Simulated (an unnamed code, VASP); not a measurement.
# Cross-check of Mo2C between VASP and the unnamed code, part 2 of 2

Aim: how closely do two programs agree when they are given the same cell, functional and k mesh? Of the first pair: The structure shown is the start of the unnamed-code relaxation below; VASP solves that cell, so the two are compared at the walk's first step.

VASP 6.6.1 and the unnamed code.

So far. Step 4 (Side by side): The largest component of a force difference here is 36 meV/Å. Where the cell holds vacuum, a pressure given here is an average over it and none of the material. Step 5 (unnamed code: relaxation, PBEsol): This is the run of step 2 again, met here at its other cell.

### 6. VASP: single point, PBEsol, relaxed cell, pair 2

Level of this step: PBEsol; plane waves and PAW (C, Mo_sv) (VASP).

The same cell, functional, mesh and smearing now go to VASP, with its own data sets.

The input, INCAR:

```
SYSTEM = Mo2C
PREC = Accurate
ENCUT = 520
EDIFF = 1E-06
NELM = 120
ISMEAR = 1
SIGMA = 0.2
LREAL = .FALSE.
ALGO = Normal
GGA = PS
NBANDS = 22
LASPH = .TRUE.
LORBIT = 11
LWAVE = .FALSE.
LCHARG = .FALSE.
ISIF = 2
LDIPOL = .TRUE.
IDIPOL = 3
DIPOL = 0.5 0.5 0.35
LVHAR = .TRUE.
GGA_COMPAT = .FALSE.
NELMDL = -8
KPAR = 2
```

The input, POSCAR:

```
Mo2C
1.0
    2.9598988274      0.0000000000      0.0000000000
   -1.4799494137      2.5633475772      0.0000000000
    0.0000000000      0.0000000000     28.6000000000
C Mo
1 2
Direct
    0.0000000000      0.0000000000      0.3496503497
    0.3333333333      0.6666666667      0.3904164110
    0.6666666667      0.3333333333      0.3088842884
```

The input, KPOINTS:

```
Automatic mesh
0
Gamma
18 18 1
0 0 0
```

Potentials, in the order of the species: C and Mo_sv (PBE family, release 64).

Launch:

```console
$ mpirun -np 2 vasp_std
```

Numbers of over 12 decimals in the logs are rounded to 6 here.

Output:

```text
[banner, memory and clock lines left out]
running    2 mpi-ranks, on    1 nodes
[...]
[... a notice as in an earlier step ...]

 LDA part: xc-table for (Slater+PW92), standard interpolation
 POSCAR, INCAR and KPOINTS ok, starting setup
[...]
entering main loop
       N       E                     dE             d eps       ncg     rms          rms(c)
DAV:   1     0.251575634392E+03    0.25158E+03   -0.18412E+04  2250   0.116E+03
DAV:   2    -0.218017758842E+02   -0.27338E+03   -0.26526E+03  2150   0.320E+02
DAV:   3    -0.354164981804E+02   -0.13615E+02   -0.13011E+02  2026   0.633E+01
DAV:   4    -0.358765369198E+02   -0.46004E+00   -0.44988E+00  2072   0.105E+01
[...]
DAV:  23    -0.306528307270E+02   -0.55527E-05   -0.20018E-07  1210   0.122E-03    0.367E-04
DAV:  24    -0.306528334458E+02   -0.27188E-05   -0.95135E-08  1190   0.525E-04    0.134E-04
DAV:  25    -0.306528340275E+02   -0.58165E-06   -0.18099E-08  1198   0.410E-04
   1 F= -.30652834E+02 E0= -.30653958E+02  d E =0.337285E-02
```

OUTCAR, selected parts (step 6):

```text
  Total        0.1091386      0.1091386      0.0655550      0.0000000      0.0000000      0.0000000
  in kB        0.8058212      0.8058212      0.4840231      0.0000000      0.0000000      0.0000000
  external PRESSURE =       0.6985551 kB  Pullay stress =       0.0000000 kB

 POSITION                                       TOTAL-FORCE (eV/Angst)
 -----------------------------------------------------------------------------------
      0.00000      0.00000     10.00000        -0.000000     -0.000000     -0.000000
     -0.00000      1.70890     11.16591        -0.000000      0.000000      0.036792
      1.47995      0.85445      8.83409         0.000000     -0.000000     -0.036792
 -----------------------------------------------------------------------------------
    total drift:                               -0.000000      0.000000      0.000016

  FREE ENERGIE OF THE ION-ELECTRON SYSTEM (eV)
  ---------------------------------------------------
  free  energy   TOTEN  =       -30.6528340275 eV

  energy  without entropy=      -30.6562068776  energy(sigma->0) =      -30.65395831

[... 1 part as in an earlier step ...]

[... 2 further parts left out ...]
[key lines of the parts left out:]
E-fermi :  -2.0079
```

The run ends at a pressure of 0.07 GPa, with forces up to 0.037 eV/Å.

### 7. Differences

The largest component of a force difference here is 36 meV/Å. Where the cell holds vacuum, a pressure given here is an average over it and none of the material.

### 8. VASP: zone-centre phonons, PBEsol

Second derivatives magnify differences that forces hide, and they need a tight electronic threshold.

INCAR: that of step 6 with these lines changed.

```diff
@@ -2,4 +2,4 @@
 PREC = Accurate
-ENCUT = 520
-EDIFF = 1E-06
+ENCUT = 600
+EDIFF = 1E-08
 NELM = 120
@@ -20,2 +20,3 @@
 LVHAR = .TRUE.
+IBRION = 8
 GGA_COMPAT = .FALSE.
```

POSCAR is that of step 6.

KPOINTS is that of step 6.

Launch:

```console
$ mpirun -np 2 vasp_std
```

Output:

```text
[... set-up lines as in an earlier step ...]
 entering main loop
       N       E                     dE             d eps       ncg     rms          rms(c)
DAV:   1     0.284462717797E+03    0.28446E+03   -0.19102E+04  2204   0.130E+03
DAV:   2    -0.201925545856E+02   -0.30466E+03   -0.29464E+03  2172   0.337E+02
DAV:   3    -0.353931382466E+02   -0.15201E+02   -0.14524E+02  2046   0.682E+01
DAV:   4    -0.358789584736E+02   -0.48582E+00   -0.47405E+00  2126   0.110E+01
[...]
DAV:  26    -0.306533530728E+02   -0.15820E-06   -0.27083E-09  1284   0.125E-04    0.138E-05
DAV:  27    -0.306533531002E+02   -0.27444E-07   -0.24867E-10  1230   0.747E-05    0.154E-05
DAV:  28    -0.306533531038E+02   -0.36298E-08    0.31353E-10  1228   0.448E-05
   1 F= -.30653353E+02 E0= -.30654478E+02  d E =0.337564E-02
 Linear response reoptimize wavefunctions to high precision
DAV:   1    -0.306533531029E+02    0.90176E-09    0.40093E-10  1198   0.256E-05
DAV:   2    -0.306533531029E+02    0.36380E-11    0.43157E-10  1210   0.900E-06
 Linear response DOF=           4
 Linear response progress:
[...]
RMM:  25    -0.547233305648E+00    0.41094E-07   -0.11889E-07 13330   0.979E-06    0.425E-06
RMM:  26    -0.547233352532E+00   -0.46884E-07   -0.91433E-08 13296   0.809E-06    0.170E-06
RMM:  27    -0.547233361936E+00   -0.94032E-08   -0.52576E-08 13860   0.490E-06    0.114E-06
 first order change of Fermi-energy   0.32392E-03
 force on displaced ion       2 direction 1 :  -9.226   0.001  -0.000
 Linear response progress:
  Degree of freedom:   4/  4
       N       E                     dE             d eps       ncg     rms          rms(c)
RMM:   1    -0.107564295116E+01   -0.10756E+01    0.37935E+00  2015   0.206E+01
RMM:   2    -0.887223947466E+00    0.18842E+00   -0.34646E-01  2433   0.408E+00    0.149E+00
RMM:   3    -0.174187102141E+01   -0.85465E+00   -0.90022E-01  3046   0.406E+00    0.554E+00
RMM:   4    -0.762782527566E+00    0.97909E+00   -0.40748E-01  3263   0.283E+00    0.704E-01
[...]
RMM:  25    -0.754796711037E+00   -0.52673E-07    0.13208E-07  3038   0.156E-05    0.780E-07
RMM:  26    -0.754796742768E+00   -0.31732E-07    0.14053E-07  2937   0.937E-06    0.809E-07
RMM:  27    -0.754796742614E+00    0.15469E-09    0.75679E-08  2701   0.520E-06    0.566E-07
 first order change of Fermi-energy  -0.80593E+00
 force on displaced ion       2 direction 3 :  -0.000   0.000 -45.971
 Linear response finished
```

OUTCAR, selected parts (step 8):

```text
  Total        0.0775026      0.0775026      0.0351666      0.0000000      0.0000000      0.0000000
  in kB        0.5722375      0.5722375      0.2596514      0.0000000      0.0000000      0.0000000
  external PRESSURE =       0.4680421 kB  Pullay stress =       0.0000000 kB

 POSITION                                       TOTAL-FORCE (eV/Angst)
 -----------------------------------------------------------------------------------
      0.00000      0.00000     10.00000         0.000000     -0.000000      0.000000
     -0.00000      1.70890     11.16591         0.000000      0.000000      0.034584
      1.47995      0.85445      8.83409        -0.000000     -0.000000     -0.034584
 -----------------------------------------------------------------------------------
    total drift:                               -0.000000      0.000000      0.000017

[... 1 part as in an earlier step ...]

[... 1 further part left out ...]
```

Energies printed during the response cycles are not total energies of the cell.

### 9. The unnamed code: zone-centre phonons, PBEsol

The same cell, functional, mesh and smearing now go to the unnamed code, which takes its cutoff from its data sets.

The cell is taken from a series of runs on this material, whose earlier steps may have relaxed, scaled, displaced or heated it; both programs get it as it stands.

The input, input.yaml:

```yaml
crystal:
  lattice:
    - [2.9598988274, 0.0, 0.0]
    - [-1.4799494137, 2.5633475772, 0.0]
    - [0.0, 0.0, 28.6]
  atoms:
    - { symbol: C, position: [0.0, 0.0, 0.3496503497] }
    - { symbol: Mo, position: [0.3333333333, 0.6666666667, 0.390416411] }
    - { symbol: Mo, position: [0.6666666667, 0.3333333333, 0.3088842884] }
  periodic: [true, true, false]
kpoints:
  mp_grid: { grid: [18, 18, 1] }
hamiltonian:
  xc: pbesol
  pseudopotentials: { kind: paw, paw: { folder: soft_1 }, xc_functional: pbe }
scf:
  occupations: { method: methfessel_paxton, width: 0.2 }
output:
  eigenvalues: true
phonons:
  method: dfpt
```

Launch:

```console
$ dft run input.yaml --threads 8 --pin off --max-ram 16384MiB --backend cpu --events-out ev --progress --plain --runs-dir out
```

Output:

```text
[...]
ASR residual: 9.761e-5 → 0.000e0 eV/Å²; symmetrization residual: 8.788e-6 eV/Å²
  The last average, over the group as it would stand without the narrowing to the FFT grids, took up to 8.921e-7 eV/Å² of the zone centre's force constants
  ASR residual per site (eV/Å²): 9.76e-5 4.81e-5 4.81e-5
  Γ frequencies (cm⁻¹): 0.00 0.00 0.00 164.98 164.98 223.00 648.05 648.05 669.66
  non-analytic LO–TO correction: not included (Born effective charges unavailable; polar crystals: no LO–TO splitting at Γ)
[key lines of the parts left out:]
SCF converged after 12 iterations
Free energy (F): -10039.128035 eV
Fermi energy:    -4.991431 eV
```

Elapsed: 42 s, on 8 threads of Arm Neoverse V2, shared host; peak memory 1.6 GiB.

### 10. Side by side

What differs besides the data sets and the points named for the pairs above, as far as they apply: the cutoff is 420 eV in the unnamed code and 600 eV in VASP. Total energies have different zeros and are not compared.

Both answers:

| quantity | unnamed code | VASP | difference |
| --- | --- | --- | --- |
| frequency 1 of the sorted lists (cm⁻¹) | 0.0 | -572.0 | +572.0 |

That frequency is where the two lists differ most. Here are all the zone-centre modes by rising frequency (cm⁻¹; imaginary ones negative). Three are rigid translations and should lie at zero:

| program | modes |
| --- | --- |
| unnamed code | 0.0, 0.0, 0.0, 165.0, 165.0, 223.0, 648.0, 648.0, 669.7 |
| VASP | -572.0, 0.0, 0.0, 165.8, 165.8, 224.0, 648.7, 648.7, 734.7 |

Not compared: the zone-centre modes one by one (VASP has an acoustic mode far from zero). Where the cell holds vacuum, a pressure given here is an average over it and none of the material.

### 11. What came out

| Quantity | Value |
| --- | --- |
| r.m.s. force difference (single point, PBEsol, start cell, pair 1) | 17 meV/Å |
| r.m.s. force difference (single point, PBEsol, relaxed cell, pair 2) | 17 meV/Å |
| difference in frequency 1 of the sorted lists (zone-centre phonons, PBEsol) | 572 cm⁻¹ |

What this shows: The r.m.s. force difference is 17 meV/Å (single point, PBEsol, relaxed cell, pair 2), beyond the 12 meV/Å picked in this series as the mark of a large difference. What causes the difference of the single point, PBEsol, start cell, pair 1 pair stays open here. What causes the difference of the single point, PBEsol, relaxed cell, pair 2 pair stays open here. What causes the difference of the zone-centre phonons, PBEsol pair stays open here. How closely two codes agree says nothing of how well the functional describes the real material.

### Correction: the dipole correction in a response run

The input of VASP's phonon run in step 8 combines linear response (IBRION = 8) with the dipole correction (LDIPOL). VASP doesn't warn of that, but in this version the combination can spoil the modes that move atoms along the normal. The modes show it: a free slab can be moved in any direction at no cost, so three of them must be zero, yet only two lie within 10 cm⁻¹ of zero.

The rerun leaves the dipole correction out. Changes to INCAR:

```diff
-LDIPOL = .TRUE.
-IDIPOL = 3
-DIPOL = 0.5 0.5 0.35
-LVHAR = .TRUE.
-KPAR = 2
+KPAR = 8
```

KPAR shares the k points among the ranks. The runs side by side:

| run | LDIPOL |
| --- | --- |
| first run | on |
| rerun | off |
| finite displacements | on |

The modes in cm⁻¹, with imaginary ones negative and each column sorted, so that a row need not be the same vibration throughout:

| no. | first run | rerun | finite displacements | unnamed code, unchanged |
| --- | --- | --- | --- | --- |
| 1 | -572.0 | -0.3 | 0.0 | 0.0 |
| 2 | 0.0 | 0.0 | 0.0 | 0.0 |
| 3 | 0.0 | 0.0 | 0.0 | 0.0 |
| 4 | 165.8 | 165.8 | 165.1 | 165.0 |
| 5 | 165.8 | 165.8 | 165.1 | 165.0 |
| 6 | 224.0 | 224.1 | 224.1 | 223.0 |
| 7 | 648.7 | 648.7 | 648.5 | 648.0 |
| 8 | 648.7 | 648.7 | 648.5 | 648.0 |
| 9 | 734.7 | 669.7 | 670.1 | 669.7 |

Finite displacements (IBRION = 6) are an independent check, and do work with the dipole correction. Row by row, the rerun and that check differ by at most 0.8 cm⁻¹. The first run was on 2 MPI ranks of Intel Xeon Platinum 8259CL at 2.50GHz (Skylake/Cascade Lake), shared host. The new runs used another build of VASP 6.6.1, on 8 MPI ranks of AMD EPYC (Zen 4) in a virtual machine, shared host.

Row by row, the first run and the rerun differ most at no. 1 (-572.0 against -0.3 cm⁻¹) and no. 9 (734.7 against 669.7 cm⁻¹). Row by row, the rerun and the unnamed code differ by at most 1.1 cm⁻¹. The new values replace the first ones. The other numbers above are still those of the first settings.

[Lines on the potential files, build, host, timing and source positions are cut from VASP's logs without a mark.]

[Logs are printed without paths, hosts, clocks, repeated set-up lines and the standing remarks that a program may print on its own settings, such as how far it seeks lower states.]

[Hosts, paths, dates, database ids (printed as entryN), source tags and the programs' standing remarks are cut or masked in the printed files.]

[VASP runs that did not converge can be left out without a line of their own.]
